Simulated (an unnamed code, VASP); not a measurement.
# Cross-check of SnSe2 between VASP and the unnamed code, part 2 of 2

One calculation is typed for both programs; each brings its own data sets. How far apart do they land? The cell is taken from a series of runs on this material, whose earlier steps may have relaxed, scaled, displaced or heated it; both programs get it as it stands.

VASP 6.6.1 and the unnamed code.

So far: Set-up; the unnamed code: zone-centre phonons, PBEsol.

## 3. VASP: zone-centre phonons, PBEsol

Level of this step: PBEsol; plane waves and PAW (Sn_d, Se) (VASP).

The same cell, functional and mesh now go to VASP, with its own data sets.

Lines of VASP's logs that name or quote its potential files are left out.

Contents of INCAR:

```
SYSTEM = SnSe2
PREC = Accurate
ENCUT = 500
EDIFF = 1E-08
NELM = 120
ISMEAR = 0
SIGMA = 0.01
LREAL = .FALSE.
ALGO = Normal
GGA = PS
NBANDS = 19
LORBIT = 11
LWAVE = .FALSE.
LCHARG = .FALSE.
ISIF = 2
LDIPOL = .TRUE.
IDIPOL = 3
DIPOL = 0.5 0.5 0.334
LVHAR = .TRUE.
IBRION = 8
LASPH = .TRUE.
GGA_COMPAT = .FALSE.
EFERMI = MIDGAP
NELMDL = -8
KPAR = 2
```

Contents of POSCAR:

```
SnSe2
1.0
    3.8022403581      0.0000000000      0.0000000000
   -1.9011201791      3.2928367414      0.0000000000
    0.0000000000      0.0000000000     29.9272000000
Sn Se
1 2
Direct
    0.0000000000      0.0000000000      0.3341441899
    0.3333333333      0.6666666667      0.3871645962
    0.6666666667      0.3333333333      0.2811237836
```

Contents of KPOINTS:

```
Automatic mesh
0
Gamma
9 9 1
0 0 0
```

PAW data sets: Sn_d and Se (PBE family, release 64).

Started as:

```
$ mpirun -np 2 vasp_std
```

Numbers of over 12 decimals in the logs are rounded to 6 here.

Output:

```text
[banner, memory and clock lines left out]
running    2 mpi-ranks, on    1 nodes
 distrk:  each k-point on    1 cores,    2 groups
 distr:  one band on    1 cores,    1 groups

 POSCAR found type information on POSCAR SnSe
 POSCAR found :  2 types and       3 ions
|                                                                             |
|               ----> ADVICE to this user running VASP <----                  |
|                                                                             |
|     You enforced a specific xc type in the INCAR file but a different       |
|     [... a line on the potential file left out ...]
|     I HOPE YOU KNOW WHAT YOU ARE DOING!                                     |
|                                                                             |

 LDA part: xc-table for (Slater+PW92), standard interpolation
 POSCAR, INCAR and KPOINTS ok, starting setup
 FFT: planning ... GRIDC
 FFT: planning ... GRID_SOFT
 FFT: planning ... GRID
 WAVECAR not read
 entering main loop
       N       E                     dE             d eps       ncg     rms          rms(c)
DAV:   1     0.174455828884E+03    0.17446E+03   -0.10237E+04   552   0.985E+02
DAV:   2     0.741163113958E+01   -0.16704E+03   -0.16392E+03   613   0.216E+02
DAV:   3    -0.126422971099E+02   -0.20054E+02   -0.19997E+02   572   0.877E+01
DAV:   4    -0.132033610857E+02   -0.56106E+00   -0.56039E+00   606   0.179E+01
DAV:   5    -0.132154362166E+02   -0.12075E-01   -0.12075E-01   664   0.270E+00
DAV:   6    -0.132156669618E+02   -0.23075E-03   -0.23074E-03   626   0.305E-01
DAV:   7    -0.132156807009E+02   -0.13739E-04   -0.13739E-04   691   0.612E-02
DAV:   8    -0.132156808025E+02   -0.10160E-06   -0.10142E-06   650   0.555E-03    0.492E+00
DAV:   9    -0.129606860037E+02    0.25499E+00   -0.51473E-01   693   0.804E+00    0.312E+00
DAV:  10    -0.129296099794E+02    0.31076E-01   -0.22618E-01   592   0.350E+00    0.437E-01
DAV:  11    -0.129251527995E+02    0.44572E-02   -0.26324E-02   641   0.177E+00    0.267E-01
DAV:  12    -0.129250797774E+02    0.73022E-04   -0.20854E-03   553   0.296E-01    0.606E-02
DAV:  13    -0.129250229813E+02    0.56796E-04   -0.15940E-04   662   0.116E-01    0.306E-02
DAV:  14    -0.129249644493E+02    0.58532E-04   -0.11039E-04   579   0.527E-02    0.130E-02
[...]
DAV:  21    -0.129251850945E+02   -0.61732E-05   -0.15335E-07   501   0.186E-03    0.609E-04
DAV:  22    -0.129251859603E+02   -0.86576E-06   -0.38359E-09   538   0.334E-04    0.423E-04
DAV:  23    -0.129251883104E+02   -0.23501E-05   -0.52152E-08   415   0.629E-04    0.160E-04
DAV:  24    -0.129251884963E+02   -0.18588E-06    0.58068E-10   560   0.159E-04    0.939E-05
DAV:  25    -0.129251889282E+02   -0.43195E-06   -0.44792E-09   444   0.244E-04    0.973E-05
DAV:  26    -0.129251889605E+02   -0.32266E-07    0.14459E-09   508   0.108E-04    0.402E-05
DAV:  27    -0.129251889832E+02   -0.22735E-07    0.15806E-09   432   0.522E-05    0.197E-05
DAV:  28    -0.129251889907E+02   -0.74865E-08    0.16453E-09   424   0.280E-05
   1 F= -.12925189E+02 E0= -.12925189E+02  d E =0.000000E+00
 Linear response reoptimize wavefunctions to high precision
DAV:   1    -0.129251889946E+02   -0.39577E-08    0.16585E-09   459   0.172E-05
DAV:   2    -0.129251889947E+02   -0.47294E-10    0.16691E-09   404   0.661E-06
DAV:   3    -0.129251889948E+02   -0.85493E-10    0.16696E-09   318   0.376E-06
 Linear response DOF=           4
 Linear response progress:
  Degree of freedom:   1/  4
       N       E                     dE             d eps       ncg     rms          rms(c)
RMM:   1    -0.208675049815E+00   -0.20868E+00    0.81434E-01  1144   0.132E+01
RMM:   2    -0.213925641045E+00   -0.52506E-02   -0.14140E-02  1701   0.902E-01    0.691E-02
RMM:   3    -0.213857795461E+00    0.67846E-04   -0.12214E-03  1831   0.240E-01    0.367E-02
RMM:   4    -0.213659912282E+00    0.19788E-03   -0.11320E-04  1895   0.774E-02    0.184E-02
RMM:   5    -0.213563634408E+00    0.96278E-04   -0.19322E-05  1854   0.311E-02    0.460E-03
RMM:   6    -0.213563520185E+00    0.11422E-06   -0.22006E-06  2023   0.116E-02    0.215E-03
RMM:   7    -0.213572082570E+00   -0.85624E-05   -0.48461E-07  1949   0.458E-03    0.367E-04
RMM:   8    -0.213570905425E+00    0.11771E-05   -0.11837E-07  2070   0.188E-03    0.203E-04
RMM:   9    -0.213571839538E+00   -0.93411E-06    0.32866E-08  1962   0.825E-04    0.283E-05
RMM:  10    -0.213571824252E+00    0.15286E-07   -0.37641E-08  2140   0.375E-04    0.944E-06
RMM:  11    -0.213571831245E+00   -0.69928E-08    0.28883E-08  2077   0.179E-04    0.840E-06
 first order change of Fermi-energy   0.59817E-04
 force on displaced ion       1 direction 1 :  -5.409   0.000   0.000
 Linear response progress:
  Degree of freedom:   2/  4
       N       E                     dE             d eps       ncg     rms          rms(c)
RMM:   1    -0.251719602552E+00   -0.25172E+00    0.12857E+00   618   0.140E+01
RMM:   2    -0.260285969334E+00   -0.85664E-02   -0.34882E-02   899   0.121E+00    0.427E-01
RMM:   3    -0.234460421319E+00    0.25826E-01   -0.27683E-02   918   0.675E-01    0.242E-01
[... 9 lines left out ...]
RMM:  13    -0.230020922088E+00    0.15280E-06   -0.36424E-06   978   0.917E-04    0.132E-04
RMM:  14    -0.230017624212E+00    0.32979E-05    0.71997E-07   908   0.763E-04    0.822E-05
RMM:  15    -0.230016012565E+00    0.16116E-05    0.30233E-07   956   0.333E-04    0.515E-05
RMM:  16    -0.230014911654E+00    0.11009E-05   -0.17259E-07   971   0.211E-04    0.201E-05
RMM:  17    -0.230013899705E+00    0.10119E-05    0.27452E-07   924   0.123E-04    0.781E-06
RMM:  18    -0.230013863081E+00    0.36624E-07   -0.81534E-08  1006   0.398E-05    0.745E-06
RMM:  19    -0.230013759755E+00    0.10333E-06   -0.62121E-08   890   0.315E-05    0.161E-06
RMM:  20    -0.230013748289E+00    0.11466E-07    0.43469E-08   929   0.129E-05    0.205E-06
RMM:  21    -0.230013773154E+00   -0.24865E-07    0.20020E-09   879   0.732E-06    0.548E-07
RMM:  22    -0.230013783656E+00   -0.10502E-07    0.11228E-08   841   0.415E-06    0.747E-07
RMM:  23    -0.230013802337E+00   -0.18681E-07   -0.56977E-11   756   0.314E-06    0.221E-07
RMM:  24    -0.230013811959E+00   -0.96225E-08   -0.54005E-10   673   0.244E-06    0.128E-07
 first order change of Fermi-energy   0.25264E+00
 force on displaced ion       1 direction 3 :   0.000  -0.000 -11.038
 Linear response progress:
  Degree of freedom:   3/  4
       N       E                     dE             d eps       ncg     rms          rms(c)
RMM:   1    -0.787317571745E-01   -0.78732E-01    0.64271E-02  3585   0.143E+00
RMM:   2    -0.783760016004E-01    0.35576E-03   -0.24065E-03  2642   0.284E-01    0.875E-02
RMM:   3    -0.785799217792E-01   -0.20392E-03   -0.27657E-04  2946   0.870E-02    0.450E-02
RMM:   4    -0.788335771204E-01   -0.25366E-03   -0.58685E-05  3018   0.465E-02    0.748E-03
RMM:   5    -0.788577868615E-01   -0.24210E-04   -0.55319E-06  3236   0.150E-02    0.371E-03
RMM:   6    -0.788481414986E-01    0.96454E-05   -0.78747E-07  3186   0.465E-03    0.115E-03
RMM:   7    -0.788517121512E-01   -0.35707E-05   -0.23621E-07  3227   0.156E-03    0.430E-04
RMM:   8    -0.788525205611E-01   -0.80841E-06   -0.91198E-08  3232   0.535E-04    0.682E-05
RMM:   9    -0.788525751662E-01   -0.54605E-07    0.22395E-07  3374   0.192E-04    0.261E-05
RMM:  10    -0.788524594749E-01    0.11569E-06    0.50999E-09  3310   0.765E-05    0.652E-06
RMM:  11    -0.788525000486E-01   -0.40574E-07   -0.28444E-08  3327   0.311E-05    0.331E-06
RMM:  12    -0.788525027701E-01   -0.27215E-08   -0.16077E-09  3374   0.114E-05    0.932E-07
 first order change of Fermi-energy  -0.16217E-04
 force on displaced ion       2 direction 1 :  -3.072  -0.000  -0.000
 Linear response progress:
  Degree of freedom:   4/  4
       N       E                     dE             d eps       ncg     rms          rms(c)
RMM:   1    -0.132834538628E+00   -0.13283E+00   -0.17778E-02  1074   0.177E+00
RMM:   2    -0.109293885035E+00    0.23541E-01   -0.10459E-02   898   0.536E-01    0.151E-01
RMM:   3    -0.107427740989E+00    0.18661E-02   -0.29399E-03   823   0.229E-01    0.842E-02
RMM:   4    -0.107175176636E+00    0.25256E-03   -0.27406E-04   881   0.911E-02    0.360E-02
RMM:   5    -0.107233680432E+00   -0.58504E-04   -0.10568E-04   903   0.439E-02    0.143E-02
RMM:   6    -0.107351189584E+00   -0.11751E-03   -0.16887E-05   893   0.196E-02    0.592E-03
RMM:   7    -0.107443094072E+00   -0.91904E-04   -0.32198E-06   916   0.812E-03    0.212E-03
RMM:   8    -0.107490790882E+00   -0.47697E-04   -0.13588E-06   832   0.403E-03    0.106E-03
RMM:   9    -0.107534356194E+00   -0.43565E-04   -0.16626E-06   873   0.349E-03    0.574E-04
RMM:  10    -0.107553666950E+00   -0.19311E-04   -0.12804E-06   848   0.261E-03    0.351E-04
RMM:  11    -0.107555190463E+00   -0.15235E-05   -0.98165E-08   991   0.845E-04    0.217E-04
RMM:  12    -0.107557512971E+00   -0.23225E-05    0.41740E-07   861   0.112E-03    0.112E-04
RMM:  13    -0.107556217765E+00    0.12952E-05   -0.12884E-06   948   0.435E-04    0.705E-05
RMM:  14    -0.107554514233E+00    0.17035E-05    0.33650E-07   910   0.429E-04    0.425E-05
[...]
RMM:  18    -0.107552835540E+00    0.30038E-06    0.22934E-10   894   0.490E-05    0.486E-06
RMM:  19    -0.107552866963E+00   -0.31422E-07    0.32180E-08   913   0.110E-05    0.220E-06
RMM:  20    -0.107552954845E+00   -0.87883E-07    0.25861E-08   845   0.132E-05    0.139E-06
RMM:  21    -0.107553009646E+00   -0.54801E-07    0.57147E-09   850   0.611E-06    0.103E-06
RMM:  22    -0.107553127771E+00   -0.11813E-06    0.11377E-08   846   0.642E-06    0.486E-07
RMM:  23    -0.107553157221E+00   -0.29450E-07    0.69304E-09   737   0.338E-06    0.237E-07
RMM:  24    -0.107553177769E+00   -0.20548E-07    0.12354E-09   755   0.328E-06    0.183E-07
RMM:  25    -0.107553179334E+00   -0.15650E-08   -0.72193E-10   604   0.258E-06    0.535E-08
 first order change of Fermi-energy   0.48670E+00
 force on displaced ion       2 direction 3 :  -0.000  -0.000 -10.373
 Linear response finished
```

Hardware: 2 MPI ranks of Intel Xeon Platinum 8488C (Sapphire Rapids), shared host.

Parts of OUTCAR (step 3):

```text
ion  position               nearest neighbor table
   1  0.000  0.000  0.334-   2 2.71   3 2.71   3 2.71   2 2.71   3 2.71   2 2.71
   2  0.333  0.667  0.387-   1 2.71   1 2.71   1 2.71
   3  0.667  0.333  0.281-   1 2.71   1 2.71   1 2.71

  LATTYP: Found a hexagonal cell.
 ALAT       =     3.8022403581
 C/A-ratio  =     7.8709384945

 Subroutine GETGRP returns: Found 12 space group operations
 (whereof  6 operations were pure point group operations)

The static configuration has the point symmetry C_3v.
 The point group associated with its full space group is D_3d.

 Found     12 irreducible k-points:

   k-points           NKPTS =     12   k-points in BZ     NKDIM =     12   number of bands    NBANDS=     19

   dimension x,y,z NGX =    28 NGY =   28 NGZ =  224
   dimension x,y,z NGXF=    56 NGYF=   56 NGZF=  448

   ENCUT  =  500.0 eV  36.75 Ry    6.06 a.u.   6.93  6.93 54.56*2*pi/ulx,y,z

   NELECT =      26.0000    total number of electrons

 k-points in reciprocal lattice and weights: Automatic mesh
   0.00000000  0.00000000  0.00000000       0.012
   0.11111111 -0.00000000  0.00000000       0.074
   0.22222222 -0.00000000  0.00000000       0.074
   0.33333333 -0.00000000  0.00000000       0.074
   0.44444444 -0.00000000  0.00000000       0.074
   0.11111111  0.11111111  0.00000000       0.074
   0.22222222  0.11111111  0.00000000       0.148
   0.33333333  0.11111111  0.00000000       0.148
   0.44444444  0.11111111  0.00000000       0.074
   0.22222222  0.22222222  0.00000000       0.074
   0.33333333  0.22222222  0.00000000       0.148
   0.33333333  0.33333333  0.00000000       0.025

 dipolmoment           0.000000      0.000000      0.000001 electrons x Angstroem

 average (electrostatic) potential at core
       1-110.3874       2 -61.1833       3 -61.1833

  Total        0.0471928      0.0471928      0.0515713     -0.0000000     -0.0000000     -0.0000000
  in kB        0.2017949      0.2017949      0.2205174     -0.0000000     -0.0000000     -0.0000000
  external PRESSURE =       0.2080357 kB  Pullay stress =       0.0000000 kB

  energy-cutoff  :      500.00
  volume of cell :      374.69
      direct lattice vectors                 reciprocal lattice vectors
     3.802240358  0.000000000  0.000000000     0.263002837  0.151844759  0.000000000
    -1.901120179  3.292836741  0.000000000     0.000000000  0.303689517  0.000000000
     0.000000000  0.000000000 29.927200000     0.000000000  0.000000000  0.033414419

 POSITION                                       TOTAL-FORCE (eV/Angst)
 -----------------------------------------------------------------------------------
      0.00000      0.00000     10.00000         0.000000      0.000000      0.000000
     -0.00000      2.19522     11.58675         0.000000     -0.000000      0.020547
      1.90112      1.09761      8.41325        -0.000000      0.000000     -0.020547
 -----------------------------------------------------------------------------------
    total drift:                               -0.000000     -0.000000      0.000063

 Eigenvectors and eigenvalues of the dynamical matrix
 ----------------------------------------------------

   1 f  =    7.600163 THz    47.753230 2PiTHz  253.514139 cm-1    31.431733 meV
             X         Y         Z           dx          dy          dz
      0.000000  0.000000 10.000000     0.000000   -0.000000   -0.639738
     -0.000000  2.195224 11.586752     0.000000   -0.000000    0.543478
      1.901120  1.097612  8.413248    -0.000000    0.000000    0.543478

   2 f  =    5.543011 THz    34.827767 2PiTHz  184.894956 cm-1    22.924043 meV
             X         Y         Z           dx          dy          dz
      0.000000  0.000000 10.000000     0.000000   -0.000000    0.000000
     -0.000000  2.195224 11.586752    -0.000000    0.000000    0.707107
      1.901120  1.097612  8.413248    -0.000000    0.000000   -0.707107

   3 f  =    4.415899 THz    27.745910 2PiTHz  147.298525 cm-1    18.262681 meV
             X         Y         Z           dx          dy          dz
      0.000000  0.000000 10.000000     0.579956   -0.484497    0.000000
     -0.000000  2.195224 11.586752    -0.355398    0.296900   -0.000000
      1.901120  1.097612  8.413248    -0.355398    0.296900    0.000000

   4 f  =    4.415899 THz    27.745910 2PiTHz  147.298525 cm-1    18.262681 meV
             X         Y         Z           dx          dy          dz
      0.000000  0.000000 10.000000     0.484497    0.579956   -0.000000
     -0.000000  2.195224 11.586752    -0.296900   -0.355398    0.000000
      1.901120  1.097612  8.413248    -0.296900   -0.355398   -0.000000

   5 f  =    3.263533 THz    20.505382 2PiTHz  108.859740 cm-1    13.496882 meV
             X         Y         Z           dx          dy          dz
      0.000000  0.000000 10.000000    -0.000000   -0.000000    0.000000
     -0.000000  2.195224 11.586752     0.542666   -0.453336   -0.000000
      1.901120  1.097612  8.413248    -0.542666    0.453336    0.000000

   6 f  =    3.263533 THz    20.505382 2PiTHz  108.859740 cm-1    13.496882 meV
             X         Y         Z           dx          dy          dz
      0.000000  0.000000 10.000000     0.000000    0.000000    0.000000
     -0.000000  2.195224 11.586752    -0.453336   -0.542666    0.000000
      1.901120  1.097612  8.413248     0.453336    0.542666    0.000000

   7 f/i=    0.000958 THz     0.006021 2PiTHz    0.031963 cm-1     0.003963 meV
             X         Y         Z           dx          dy          dz
      0.000000  0.000000 10.000000    -0.617305   -0.218744    0.000000
     -0.000000  2.195224 11.586752    -0.503675   -0.178479    0.000000
      1.901120  1.097612  8.413248    -0.503675   -0.178479    0.000000

   8 f/i=    0.000958 THz     0.006021 2PiTHz    0.031963 cm-1     0.003963 meV
             X         Y         Z           dx          dy          dz
      0.000000  0.000000 10.000000    -0.218744    0.617305    0.000000
     -0.000000  2.195224 11.586752    -0.178479    0.503675    0.000000
      1.901120  1.097612  8.413248    -0.178479    0.503675    0.000000

   9 f/i=    1.244855 THz     7.821654 2PiTHz   41.523891 cm-1     5.148304 meV
             X         Y         Z           dx          dy          dz
      0.000000  0.000000 10.000000     0.000000   -0.000000    0.768593
     -0.000000  2.195224 11.586752     0.000000   -0.000000    0.452363
      1.901120  1.097612  8.413248     0.000000   -0.000000    0.452363

 ELASTIC MODULI CONTR FROM IONIC RELAXATION (kBar)
 Direction    XX          YY          ZZ          XY          YZ          ZX
 --------------------------------------------------------------------------------
 XX         -68.8230    -65.4902   -137.8628      0.0000      9.4893     -0.0000
 YY         -65.4902    -68.8230   -137.8628      0.0000     -9.4893      0.0000
 ZZ        -137.8628   -137.8628   -283.0126      0.0000     -0.0000      0.0000
 XY           0.0000      0.0000      0.0000     -1.6664      0.0000     11.9611
 YZ           9.4893     -9.4893     -0.0000      0.0000    -54.0369      0.0000
 ZX          -0.0000      0.0000      0.0000     11.9611      0.0000    -85.8549
 --------------------------------------------------------------------------------

 vacuum level on the upper side and lower side of the slab         2.057         2.057
```

The gap is read on the k-mesh alone, so it is an upper bound where the band edges lie off the mesh. Energies printed during the response cycles are not total energies of the cell. The PAW data sets were made with PBE, which is usual practice but a small mismatch for other functionals.

## 4. Side by side

Known differences besides the potentials themselves: fixed occupations in the unnamed code, narrow Gaussian smearing in VASP; the unnamed code cuts the interaction across the vacuum, VASP repeats the sheet with a dipole correction (LDIPOL); VASP's run holds the zone centre alone; the data sets hold 46 valence electrons in the unnamed code (on its default PAW (the set named soft_2) files) and 26 in VASP; the cutoff is 420 eV in the unnamed code and 500 eV in VASP; the unnamed code makes its cores anew for this functional, VASP keeps those of its PBE data sets. Total energies have different zeros and are not compared.

Compared:

```csv
quantity,unnamed code,VASP,difference
frequency 1 of the sorted lists (cm⁻¹),0.0,-41.5,+41.5
```

That frequency is where the two lists differ most. Here are all the zone-centre modes by rising frequency (cm⁻¹; imaginary ones negative). Three are rigid translations and should lie at zero:

```csv
program,modes
unnamed code,"0.0, 0.0, 0.0, 108.7, 108.7, 146.7, 146.7, 184.3, 258.1"
VASP,"-41.5, 0.0, 0.0, 108.9, 108.9, 147.3, 147.3, 184.9, 253.5"
```

Not compared: the zone-centre modes one by one (VASP has an acoustic mode far from zero). Where the cell holds vacuum, a pressure given here is an average over it and none of the material.

## 5. Results

```
difference in frequency 1 of the sorted lists (zone-centre phonons, PBEsol) : 42 cm⁻¹
```

What this shows: The difference in frequency 1 of the sorted lists is 42 cm⁻¹ (zone-centre phonons, PBEsol). The data sets hold unlike numbers of valence electrons (46 in the unnamed code and 26 in VASP), so part of the differences may come from the potentials. What causes the difference of the zone-centre phonons, PBEsol pair stays open here. How closely two codes agree says nothing of how well the functional describes the real material.

## A fault in the set-up: the dipole correction in a response run

The input of VASP's phonon run in step 3 combines linear response (IBRION = 8) with the dipole correction (LDIPOL). VASP doesn't warn of that, but in this version the combination can spoil the modes that move atoms along the normal. The modes show it: a free slab can be moved in any direction at no cost, so three of them must be zero, yet only two lie within 10 cm⁻¹ of zero.

The rerun leaves the dipole correction out. Changes to INCAR:

```diff
-LDIPOL = .TRUE.
-IDIPOL = 3
-DIPOL = 0.5 0.5 0.334
-LVHAR = .TRUE.
-KPAR = 2
+KPAR = 4
```

KPAR shares the k points among the ranks. The runs of the test:

| run | LDIPOL |
| --- | --- |
| first run | on |
| rerun | off |
| finite displacements | on |

The modes in cm⁻¹, with imaginary ones negative and each column sorted, so that a row need not be the same vibration throughout:

| no. | first run | rerun | finite displacements | unnamed code, unchanged |
| --- | --- | --- | --- | --- |
| 1 | -41.5 | 0.0 | -0.1 | 0.0 |
| 2 | 0.0 | 0.0 | -0.1 | 0.0 |
| 3 | 0.0 | 0.0 | 0.0 | 0.0 |
| 4 | 108.9 | 108.9 | 108.9 | 108.7 |
| 5 | 108.9 | 108.9 | 108.9 | 108.7 |
| 6 | 147.3 | 147.3 | 147.3 | 146.7 |
| 7 | 147.3 | 147.3 | 147.3 | 146.7 |
| 8 | 184.9 | 184.8 | 184.7 | 184.3 |
| 9 | 253.5 | 258.8 | 259.1 | 258.1 |

Finite displacements (IBRION = 6) are an independent check, and do work with the dipole correction. Row by row, the rerun and that check differ by at most 0.3 cm⁻¹. The first run was on 2 MPI ranks of Intel Xeon Platinum 8488C (Sapphire Rapids), shared host. The new runs used another build of VASP 6.6.1, on 4 MPI ranks of AMD EPYC (Zen 4) in a virtual machine, shared host.

Row by row, the first run and the rerun differ most at no. 1 (-41.5 against 0.0 cm⁻¹) and no. 9 (253.5 against 258.8 cm⁻¹). Row by row, the rerun and the unnamed code differ by at most 0.8 cm⁻¹. These values supersede the first ones. Other numbers and conclusions above still rest on the first settings, and may be off too.

[Lines on the potential files, build, host, timing and source positions are cut from VASP's logs without a mark.]

[Logs are printed without paths, hosts, clocks, repeated set-up lines and the standing remarks that a program may print on its own settings, such as how far it seeks lower states.]

[Hosts, paths, dates, database ids (printed as entryN), source tags and the programs' standing remarks are cut or masked in the printed files.]

[VASP runs that did not converge can be left out without a line of their own.]
